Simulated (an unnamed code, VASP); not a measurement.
# MoSeS in two plane-wave programs, part 2 of 2

One calculation is typed for both programs; each brings its own data sets. How far apart do they land? The cell is taken from a series of runs on this material, whose earlier steps may have relaxed, scaled, displaced or heated it; both programs get it as it stands.

VASP 6.6.1 and the unnamed code.

So far: Set-up; VASP: zone-centre phonons, PBEsol, pair 1.

**3. The unnamed code: zone-centre phonons, PBEsol, pair 1**

Level of this step: the unnamed code beside VASP: Kohn-Sham DFT, plane waves, PBEsol (unnamed code).

The unnamed code runs on its PAW soft_1 files.

The same cell, functional and mesh now go to the unnamed code, which takes its cutoff from its data sets.

Input file input.yaml:

```yaml
crystal:
  lattice:
    - [3.2992014338, 0.0, 0.0]
    - [-1.6496007169, 2.8571922539, 0.0]
    - [0.0, 0.0, 30.4]
  atoms:
    - { symbol: Mo, position: [0.3333333333, 0.6666666667, 0.3297223196] }
    - { symbol: S, position: [0.6666666667, 0.3333333333, 0.3788241994] }
    - { symbol: Se, position: [0.6666666667, 0.3333333333, 0.2750061125] }
  periodic: [true, true, false]
kpoints:
  mp_grid: { grid: [12, 12, 1] }
hamiltonian:
  xc: pbesol
  pseudopotentials: { kind: paw, paw: { folder: soft_1 }, xc_functional: pbe }
scf:
  occupations: { method: fixed }
output:
  eigenvalues: true
phonons:
  method: dfpt
```

Started as:

```bash
> dft run input.yaml --threads 4 --pin off --max-ram 16384MiB --backend cpu --events-out ev --progress --plain --runs-dir out
```

Numbers of over 12 decimals in the logs are rounded to 6 here.

Output:

```text
Engine: dft, aarch64-unknown-linux-gnu
Pseudopotentials: kind: paw
Pseudopotential: Mo, paw, valence charge 14, recommended cutoff 420 eV (normal), soft_1/Mo.paw
Pseudopotential: S, paw, valence charge 6, recommended cutoff 420 eV (normal), soft_1/S.paw
Pseudopotential: Se, paw, valence charge 16, recommended cutoff 420 eV (normal), soft_1/Se.paw
Functional definition: PBEsol
  exchange = pbesol_x
  correlation = pbesol_c
Crystal: 3 atoms, lattice volume = 286.564 Å³
Basis set: ecut = 420 eV, 5705 PW (Γ), exchange–correlation on 48×48×432 points (8 copies of the dense FFT grid, shifted against one another)
Bands: 22, of which v1, the nominal top of the filled ones, is band 18 counted from 1 (17 counted from 0)
Symmetry: 6 space group operations
k-points: 43 of 144 (irreducible under 2 space group operations, time reversal used)
Non-local potential: Mo, projectors of the file, l = 0: 3, l = 1: 2, l = 2: 2, l = 3: 1
Non-local potential: S, projectors of the file, l = 0: 2, l = 1: 2, l = 2: 1
Non-local potential: Se, projectors of the file, l = 0: 2, l = 1: 2, l = 2: 3, l = 3: 1
PAW form: soft (Blöchl's): semilocal exchange-correlation on the pseudo side does not see the compensation charge
PAW frozen core: Mo, regenerated for the run's functional, and the local potential with it (the file was generated under x = pbe(κ = 0.804, μ = 0.219515), c = pbe(β = 0.066725))
PAW frozen core: S, regenerated for the run's functional, and the local potential with it (the file was generated under x = pbe(κ = 0.804, μ = 0.219515), c = pbe(β = 0.066725))
PAW frozen core: Se, regenerated for the run's functional, and the local potential with it (the file was generated under x = pbe(κ = 0.804, μ = 0.219515), c = pbe(β = 0.066725))
PAW one-centre angular grid: Mo, 590 points (default); XC on 64 Gauss nodes
PAW one-centre angular grid: S, 110 points (default); XC on 64 Gauss nodes
PAW one-centre angular grid: Se, 590 points (default); XC on 64 Gauss nodes
Initial density: superposition of atomic densities (neutral atoms: chi_scale 0, normalization atom)
Initial wavefunctions: pseudopotential atomic-orbital guess
Functional: x = pbesol(κ = 0.804, μ = 0.123457), c = pbesol(β = 0.046)
SCF iter   1: F=—  HF=-11210.372365 eV  |F-HF|=—  |Δ(HF+E_count)|=         —  Δρ=3.63e-2  dr2=5.93e0  ethr=3.10e-3  ⟨swp⟩=7.7  Hψ=5604  notcnv=0  defer=72
preconditioner: auto → Resta (q_TF=auto, 1.931 Å⁻¹)  ε∞=2.2  [insulator: Δε(μ)=1.347 eV  Ē_g=8.567 eV  n_scr=18 (ndim 8)  ℏωp=9.3 eV  f_vac=0.765  ε∞_Penn≈2.2  vacuum switching on, ρ_ref=5.3e-3 e/Å³]
SCF iter   2: F=—  HF=-11209.945300 eV  |F-HF|=—  |Δ(HF+E_count)|=   4.27e-1  Δρ=2.89e-2  dr2=7.09e0  ethr=3.10e-3  ⟨swp⟩=5.0  Hψ=3073  notcnv=0  defer=75
SCF iter   3: F=—  HF=-11209.078881 eV  |F-HF|=—  |Δ(HF+E_count)|=   8.66e-1  Δρ=1.05e-2  dr2=3.10e-1  ethr=3.10e-3  ⟨swp⟩=4.7  Hψ=2538  notcnv=0  defer=78
SCF iter   4: F=—  HF=-11209.018267 eV  |F-HF|=—  |Δ(HF+E_count)|=   6.06e-2  Δρ=2.95e-3  dr2=9.97e-2  ethr=8.60e-4  ⟨swp⟩=3.4  Hψ=1962  notcnv=0  defer=83
SCF iter   5: F=—  HF=-11209.014742 eV  |F-HF|=—  |Δ(HF+E_count)|=   3.52e-3  Δρ=1.82e-3  dr2=5.12e-2  ethr=2.77e-4  ⟨swp⟩=4.0  Hψ=1552  notcnv=0  defer=86
SCF iter   6: F=—  HF=-11209.010402 eV  |F-HF|=—  |Δ(HF+E_count)|=   4.34e-3  Δρ=7.40e-4  dr2=7.28e-3  ethr=1.42e-4  ⟨swp⟩=2.1  Hψ=1206  notcnv=0  defer=86
SCF iter   7: F=—  HF=-11209.010275 eV  |F-HF|=—  |Δ(HF+E_count)|=   1.26e-4  Δρ=1.72e-4  dr2=1.01e-4  ethr=2.02e-5  ⟨swp⟩=3.6  Hψ=1789  notcnv=0  defer=86
SCF iter   8: F=—  HF=-11209.010310 eV  |F-HF|=—  |Δ(HF+E_count)|=   3.51e-5  Δρ=5.44e-5  dr2=2.15e-5  ethr=2.79e-7  ⟨swp⟩=3.3  Hψ=2147  notcnv=0  defer=86
SCF iter   9: F=—  HF=-11209.010312 eV  |F-HF|=—  |Δ(HF+E_count)|=   1.76e-6  Δρ=2.47e-5  dr2=5.97e-6  ethr=5.98e-8  ⟨swp⟩=2.6  Hψ=1455  notcnv=0  defer=85
SCF iter  10: F=—  HF=-11209.010313 eV  |F-HF|=—  |Δ(HF+E_count)|=   1.04e-6  Δρ=6.95e-6  dr2=3.33e-7  ethr=1.66e-8  ⟨swp⟩=2.8  Hψ=1653  notcnv=0  defer=83
SCF iter  11: F=—  HF=-11209.010306 eV  |F-HF|=—  |Δ(HF+E_count)|=   7.05e-6  Δρ=1.42e-6  dr2=7.65e-9  ethr=9.25e-10  ⟨swp⟩=3.7  Hψ=2127  notcnv=0  defer=83
SCF iter  12: F=—  HF=-11209.010306 eV  |F-HF|=—  |Δ(HF+E_count)|=   3.34e-9  Δρ=7.20e-7  dr2=2.85e-9  ethr=2.12e-11  ⟨swp⟩=4.1  Hψ=2245  notcnv=0  defer=81
SCF iter  13: F=—  HF=-11209.010306 eV  |F-HF|=—  |Δ(HF+E_count)|=   1.23e-9  Δρ=1.90e-7  dr2=3.01e-10  ethr=7.93e-12  ⟨swp⟩=2.4  Hψ=1216  notcnv=0  defer=80
SCF iter  14: F=-11209.010306 eV  HF=-11209.010306 eV  |F-HF|=2.36e-10  |Δ(HF+E_count)|=  5.98e-10  Δρ=4.83e-8  dr2=1.18e-11  ethr=1.00e-12  ⟨swp⟩=18.9  Hψ=9287  notcnv=0
SCF 1 converged in 14 iterations: F = -11209.010306 eV  dr2 = 1.18e-11
  Residual-converged pass: ⟨swp⟩=1.1  Hψ=1123  notcnv=0  max |occ|·‖R‖ = 7.1e-9 eV (tolerance 1.0e-8 eV)  dr2=1.18e-11  dr2_onsite=5.09e-13  max |Δocc| = 0.0e0
  greatest PAW one-centre occupation: 1.000 electrons in one spin orbital (limit 2), on the Se atom at site 2 (counted from 0), in its partial waves of l = 2
DFPT response loops at Γ: preconditioner auto → none (the input reference at scf.mixing.eps_inf says where Resta's filter doesn't serve); β = 0.50; Broyden in place of MSR1
SCF converged after 14 iterations
Free energy (F): -11209.010306 eV
Harris-Foulkes:  -11209.010306 eV  (|F-HF|=2.36e-10)
Internal energy: -11209.010306 eV  (E = F + TS)
E sigma→0 (E₀):  -11209.010306 eV
Fermi energy:    -5.549598 eV
--- Per-component energies (eV) ---
  E_band       = -1100.869614
  E_kinetic    = 637.073710
  E_local      = -80154.971737  (includes V_loc(G=0)·N_el)
  E_nonlocal   = -167.934137
  E_hartree    = 39667.883473
  E_xc         = -347.235050
  E_vxc        = -391.362187  (∫ρ·V_xc dr)
  E_paw        = -5832.683390  (= ΣΔE_a)
  E_vpaw       = -359.441475  (= ΣTr[D̂ρ^β])
  E_aug_tail   = -0.000333  (compensation charges beyond the density's cutoff)
  E_ewald      = 34987.577458
  E_core_change = 1.279701  (= ΣΔE_core)
  E_smearing   = -0.000000  (= −TS)
  E_closure    = 0.000000  (closes the sum)
  Σ components = -11209.010306   (vs F -11209.010306, Δ=0.00e0)
--- Band table (eV; the first three rows and the last of 43) ---
  k-point 0: bands = [... 14 lower, -7.4101, -7.1449, -7.1449, -5.5496, -3.0420, -3.0420, -2.6683, -2.6683]
  k-point 1: bands = [... 14 lower, -7.8031, -7.2749, -6.8808, -5.6117, -3.2294, -2.9922, -2.9081, -2.7713]
  k-point 2: bands = [... 14 lower, -8.1805, -7.5132, -6.8023, -5.8730, -3.6015, -3.2302, -3.1333, -2.4828]
  k-point 42: bands = [... 14 lower, -8.8180, -8.5935, -7.2492, -6.2644, -3.8618, -3.3181, -2.7556, -1.4824]
--- Phonons (Γ-DFPT): 6 representative perturbations + reference, on 43 of 144 k-points (Σ response iterations 33) ---
  k mesh reduced under 2 symmetry operations, with k and −k counted as one. Each operation leaves every solved perturbation unchanged. A smaller set is not used because it would not reduce the number of displacements times k-points to solve
  ASR residual: 8.765e-5 → 0.000e0 eV/Å²; symmetrization residual: 1.428e-5 eV/Å²
  ASR residual per site (eV/Å²): 8.76e-5 3.74e-5 2.24e-5
  Γ frequencies (cm⁻¹): 0.00 0.00 0.00 201.99 201.99 288.49 340.73 340.73 428.81
  non-analytic LO–TO correction: not included (Born effective charges unavailable; polar crystals: no LO–TO splitting at Γ)
```

Run time: 73 s. Hardware: 4 threads of Arm Neoverse V1, shared host; peak memory 1.3 GiB.

**4. Comparison**

Known differences besides the potentials themselves: fixed occupations in the unnamed code, narrow Gaussian smearing in VASP; the unnamed code cuts the interaction across the vacuum, VASP repeats the sheet with a dipole correction (LDIPOL); the data sets hold 36 valence electrons in the unnamed code (on its PAW soft_1 files) and 26 in VASP; the cutoff is 420 eV in the unnamed code and 500 eV in VASP; the unnamed code makes its cores anew for this functional, VASP keeps those of its PBE data sets. Total energies have different zeros and are not compared.

Compared:

```csv
quantity,unnamed code,VASP,difference
frequency 1 of the sorted lists (cm⁻¹),0.0,-171.2,+171.2
```

That frequency is where the two lists differ most. Here are all the zone-centre modes by rising frequency (cm⁻¹; imaginary ones negative). Three are rigid translations and should lie at zero:

```csv
program,modes
unnamed code,"0.0, 0.0, 0.0, 202.0, 202.0, 288.5, 340.7, 340.7, 428.8"
VASP,"-171.2, -0.2, -0.2, 202.2, 202.2, 310.0, 340.6, 340.6, 458.0"
```

Not compared: the zone-centre modes one by one (VASP has an acoustic mode far from zero). Where the cell holds vacuum, a pressure given here is an average over it and none of the material.

**5. Other set-ups**

Further runs change the set-up of one program: the unnamed code's method, potentials or start, or VASP's data sets, cutoff or form of LDA. The table gives that difference for each run.

```csv
run,frequency 1 of the sorted lists (cm⁻¹)
as above,171
"VASP with the data sets Mo, S and Se_sv_GW and a cutoff of 620 eV",454
```

**6. VASP: zone-centre phonons, PBEsol, pair 2**

Second derivatives magnify differences that forces hide, and they need a tight electronic threshold.

Input file INCAR:

```
SYSTEM = MoSeS
PREC = Accurate
ENCUT = 500
EDIFF = 1E-08
NELM = 120
ISMEAR = 0
SIGMA = 0.01
LREAL = .FALSE.
ALGO = Normal
GGA = PS
NBANDS = 19
LASPH = .TRUE.
LORBIT = 11
LWAVE = .FALSE.
LCHARG = .FALSE.
ISIF = 2
LDIPOL = .TRUE.
IDIPOL = 3
DIPOL = 0.5 0.5 0.328
LVHAR = .TRUE.
IBRION = 8
GGA_COMPAT = .FALSE.
EFERMI = MIDGAP
NELMDL = -8
KPAR = 2
```

Input file POSCAR:

```
MoSeS
1.0
    3.3312325157      0.0000000000      0.0000000000
   -1.6656162578      2.8849319845      0.0000000000
    0.0000000000      0.0000000000     30.4000000000
Mo S Se
1 1 1
Direct
    0.3333333333      0.6666666667      0.3297166514
    0.6666666666      0.3333333334      0.3784899984
    0.6666666666      0.3333333334      0.2753459816
```

Input file KPOINTS:

```
Automatic mesh
0
Gamma
12 12 1
0 0 0
```

PAW data sets: Mo_sv, S and Se (PBE family, release 64).

Started as:

```bash
> mpirun -np 2 vasp_std
```

Output:

```text
[banner, memory and clock lines left out]
running    2 mpi-ranks, on    1 nodes
[...]
[... a notice as in an earlier step ...]

 LDA part: xc-table for (Slater+PW92), standard interpolation
 POSCAR, INCAR and KPOINTS ok, starting setup
[...]
entering main loop
       N       E                     dE             d eps       ncg     rms          rms(c)
DAV:   1     0.141446837610E+03    0.14145E+03   -0.12278E+04  1026   0.974E+02
DAV:   2    -0.107922296562E+02   -0.15224E+03   -0.14858E+03  1037   0.204E+02
DAV:   3    -0.236219142369E+02   -0.12830E+02   -0.12778E+02   976   0.545E+01
DAV:   4    -0.237727787838E+02   -0.15086E+00   -0.15040E+00   952   0.660E+00
[...]
DAV:  29    -0.223551810384E+02   -0.58466E-07    0.79251E-10   566   0.528E-05    0.185E-05
DAV:  30    -0.223551810727E+02   -0.34261E-07    0.78003E-10   541   0.401E-05    0.167E-05
DAV:  31    -0.223551810776E+02   -0.49417E-08    0.94515E-10   517   0.163E-05
   1 F= -.22355181E+02 E0= -.22355181E+02  d E =0.000000E+00
[...]
RMM:  10    -0.703611126777E-01   -0.20564E-07   -0.11745E-08  5320   0.565E-05    0.499E-06
RMM:  11    -0.703611237784E-01   -0.11101E-07   -0.63057E-09  5405   0.247E-05    0.255E-06
RMM:  12    -0.703611302367E-01   -0.64583E-08    0.55153E-09  5175   0.203E-05    0.726E-07
 first order change of Fermi-energy   0.16284E-03
 force on displaced ion       3 direction 1 :  -8.117  -0.000  -0.000
 Linear response progress:
  Degree of freedom:   6/  6
       N       E                     dE             d eps       ncg     rms          rms(c)
RMM:   1    -0.155525225693E+00   -0.15553E+00   -0.10298E-01  1867   0.179E+00
RMM:   2    -0.123524612069E+00    0.32001E-01   -0.18231E-02  1223   0.619E-01    0.298E-01
RMM:   3    -0.119437540065E+00    0.40871E-02   -0.16614E-02  1230   0.381E-01    0.210E-01
RMM:   4    -0.118245882720E+00    0.11917E-02   -0.83343E-04  1125   0.130E-01    0.137E-01
[...]
RMM:  19    -0.118749953536E+00    0.37441E-06   -0.13981E-08  1328   0.451E-05    0.468E-06
RMM:  20    -0.118749847176E+00    0.10636E-06    0.77824E-10  1309   0.360E-05    0.280E-06
RMM:  21    -0.118749855534E+00   -0.83577E-08    0.69466E-10  1240   0.229E-05    0.150E-06
 first order change of Fermi-energy  -0.83601E+00
 force on displaced ion       3 direction 3 :  -0.000   0.000  -8.848
 Linear response finished
```

OUTCAR, selected parts (step 6):

```text
  Total       -3.2105806     -3.2105806      0.0637069     -0.0000000      0.0000000      0.0000000
  in kB      -17.6067846    -17.6067846      0.3493681     -0.0000000      0.0000000      0.0000000
  external PRESSURE =     -11.6214004 kB  Pullay stress =       0.0000000 kB

 POSITION                                       TOTAL-FORCE (eV/Angst)
 -----------------------------------------------------------------------------------
     -0.00000      1.92329     10.02339        -0.000000      0.000000      0.036346
      1.66562      0.96164     11.50610         0.000000     -0.000000      0.005941
      1.66562      0.96164      8.37052        -0.000000      0.000000     -0.042287
 -----------------------------------------------------------------------------------
    total drift:                                0.000001     -0.000000     -0.000178

[... 1 part as in an earlier step ...]

[... 1 further part left out ...]
```

**7. The unnamed code: zone-centre phonons, PBEsol, pair 2**

The same cell, functional and mesh now go to the unnamed code, which takes its cutoff from its data sets.

The cell is taken from a series of runs on this material, whose earlier steps may have relaxed, scaled, displaced or heated it; both programs get it as it stands.

input.yaml, the sections that differ from step 3:

```yaml
crystal:
  lattice:
    - [3.3312325157, 0.0, 0.0]
    - [-1.6656162578, 2.8849319845, 0.0]
    - [0.0, 0.0, 30.4]
  atoms:
    - { symbol: Mo, position: [0.3333333333, 0.6666666667, 0.3297166514] }
    - { symbol: S, position: [0.6666666667, 0.3333333333, 0.3784899984] }
    - { symbol: Se, position: [0.6666666667, 0.3333333333, 0.2753459816] }
  periodic: [true, true, false]
# kpoints, hamiltonian, scf, output, phonons: as in step 3
```

Started as:

```bash
> dft run input.yaml --threads 4 --pin off --max-ram 16384MiB --backend cpu --events-out ev --progress --plain --runs-dir out
```

Output:

```text
[...]
Crystal: 3 atoms, lattice volume = 292.156 Å³
Basis set: ecut = 420 eV, 5777 PW (Γ), exchange–correlation on 48×48×432 points (8 copies of the dense FFT grid, shifted against one another)
Bands: 22, of which v1, the nominal top of the filled ones, is band 18 counted from 1 (17 counted from 0)
Symmetry: 6 space group operations
k-points: 43 of 144 (irreducible under 2 space group operations, time reversal used)
[...]
k-point 2: bands = [... 14 lower, -8.2603, -7.5976, -6.7882, -5.8495, -3.6486, -3.2926, -3.2109, -2.5900]
  k-point 42: bands = [... 14 lower, -8.7841, -8.5957, -7.2238, -6.3114, -3.9716, -3.4133, -2.8009, -1.5884]
[...]
ASR residual: 2.065e-4 → 0.000e0 eV/Å²; symmetrization residual: 1.133e-5 eV/Å²
  ASR residual per site (eV/Å²): 2.07e-4 5.71e-5 7.60e-5
  Γ frequencies (cm⁻¹): 0.00 0.00 0.00 199.78 199.78 287.42 335.18 335.18 423.93
[...]
[key lines of the parts left out:]
SCF converged after 13 iterations
Free energy (F): -11208.954718 eV
Fermi energy:    -5.494850 eV
```

Wall time 73 s (4 threads of Arm Neoverse V1, shared host); peak memory 1.3 GiB.

**8. Comparison**

What differs besides the data sets and the points named for the pairs above, as far as they apply: the data sets hold 36 valence electrons in the unnamed code (on its PAW soft_1 files) and 26 in VASP. Total energies have different zeros and are not compared.

Both answers:

```csv
quantity,unnamed code,VASP,difference
frequency 1 of the sorted lists (cm⁻¹),0.0,-169.8,+169.8
```

That frequency is where the two lists differ most. Here are all the zone-centre modes by rising frequency (cm⁻¹; imaginary ones negative). Three are rigid translations and should lie at zero:

```csv
program,modes
unnamed code,"0.0, 0.0, 0.0, 199.8, 199.8, 287.4, 335.2, 335.2, 423.9"
VASP,"-169.8, -0.1, -0.1, 200.1, 200.1, 309.1, 335.0, 335.0, 452.8"
```

Not compared: the zone-centre modes one by one (VASP has an acoustic mode far from zero). Where the cell holds vacuum, a pressure given here is an average over it and none of the material.

**9. Summary of results**

```
difference in frequency 1 of the sorted lists (zone-centre phonons, PBEsol, pair 1) : 171 cm⁻¹
difference in frequency 1 of the sorted lists (zone-centre phonons, PBEsol, pair 2) : 170 cm⁻¹
```

The difference in frequency 1 of the sorted lists is 171 cm⁻¹ (zone-centre phonons, PBEsol, pair 1). The data sets hold unlike numbers of valence electrons (36 in the unnamed code and 26 in VASP), so part of the differences may come from the potentials. Zone-centre phonons, PBEsol, pair 1, VASP with the data sets Mo, S and Se_sv_GW and a cutoff of 620 eV: the difference in frequency 1 of the sorted lists goes from 171 to 454 cm⁻¹. What causes the difference of the zone-centre phonons, PBEsol, pair 2 pair stays open here. Such differences can come from data sets, numerical settings and the points named under the comparisons, not from the functional's error against experiment.

**Correction: the dipole correction in a response run**

The input of VASP's phonon run in step 6 combines linear response (IBRION = 8) with the dipole correction (LDIPOL). VASP doesn't warn of that, but in this version the combination can spoil the modes that move atoms along the normal. The modes show it: a free slab can be moved in any direction at no cost, so three of them must be zero, yet only two lie within 10 cm⁻¹ of zero.

The rerun leaves the dipole correction out. Changes to INCAR:

```diff
-LDIPOL = .TRUE.
-IDIPOL = 3
-DIPOL = 0.5 0.5 0.328
-LVHAR = .TRUE.
-KPAR = 2
+KPAR = 8
```

KPAR shares the k points among the ranks. The runs side by side:

| run | LDIPOL |
| --- | --- |
| first run | on |
| rerun | off |
| finite displacements | on |

The modes in cm⁻¹, with imaginary ones negative and each column sorted, so that a row need not be the same vibration throughout:

| no. | first run | rerun | finite displacements | unnamed code, unchanged |
| --- | --- | --- | --- | --- |
| 1 | -169.8 | -0.1 | -0.1 | 0.0 |
| 2 | -0.1 | -0.1 | -0.1 | 0.0 |
| 3 | -0.1 | -0.1 | 0.0 | 0.0 |
| 4 | 200.1 | 200.1 | 200.1 | 199.8 |
| 5 | 200.1 | 200.1 | 200.1 | 199.8 |
| 6 | 309.1 | 288.5 | 288.5 | 287.4 |
| 7 | 335.0 | 335.0 | 335.0 | 335.2 |
| 8 | 335.0 | 335.0 | 335.0 | 335.2 |
| 9 | 452.8 | 424.1 | 424.1 | 423.9 |

Finite displacements (IBRION = 6) are an independent check, and do work with the dipole correction. Row by row, the rerun and that check differ by at most 0.1 cm⁻¹. The first run was on 2 MPI ranks of AMD EPYC 9R45 (Zen 5), shared host. The new runs used another build of VASP 6.6.1, on 8 MPI ranks of AMD EPYC (Zen 4) in a virtual machine, shared host.

The same test was made on these other runs of the study (modes are numbered from the lowest):

| run | quantity | first | rerun |
| --- | --- | --- | --- |
| PBEsol phonon run, Mo_sv + S + Se, first cell vector 3.299 Å | mode 1 (cm⁻¹) | -171.2 | -0.2 |
|  | mode 6 (cm⁻¹) | 310.0 | 289.6 |
| PBEsol phonon run, Mo + S + Se_sv_GW, first cell vector 3.299 Å | mode 1 (cm⁻¹) | -454.5 | -1.1 |
|  | mode 2 (cm⁻¹) | -175.7 | -0.1 |

The run with the data sets Mo, S and Se_sv_GW had the dipole correction on too, so the difference in frequency given for it above doesn't measure what the data sets change. Leaving the correction out isn't enough on that run's build of VASP, whose linear response has a second fault on this input. The rerun's build doesn't show it. Row by row, its rerun and the unnamed code differ by at most 4.7 cm⁻¹.

Row by row, the first run and the rerun differ most at no. 1 (-169.8 against -0.1 cm⁻¹), no. 6 (309.1 against 288.5 cm⁻¹) and no. 9 (452.8 against 424.1 cm⁻¹). Row by row, the rerun and the unnamed code differ by at most 1.2 cm⁻¹. The new values replace the first ones. Whatever else rests on the first run is still printed as it gave it, and may be off too.

[Lines on the potential files, build, host, timing and source positions are cut from VASP's logs without a mark.]

[Logs are printed without paths, hosts, clocks, repeated set-up lines and the standing remarks that a program may print on its own settings, such as how far it seeks lower states.]

[Hosts, paths, dates, database ids (printed as entryN), source tags and the programs' standing remarks are cut or masked in the printed files.]

[VASP runs that did not converge can be left out without a line of their own.]
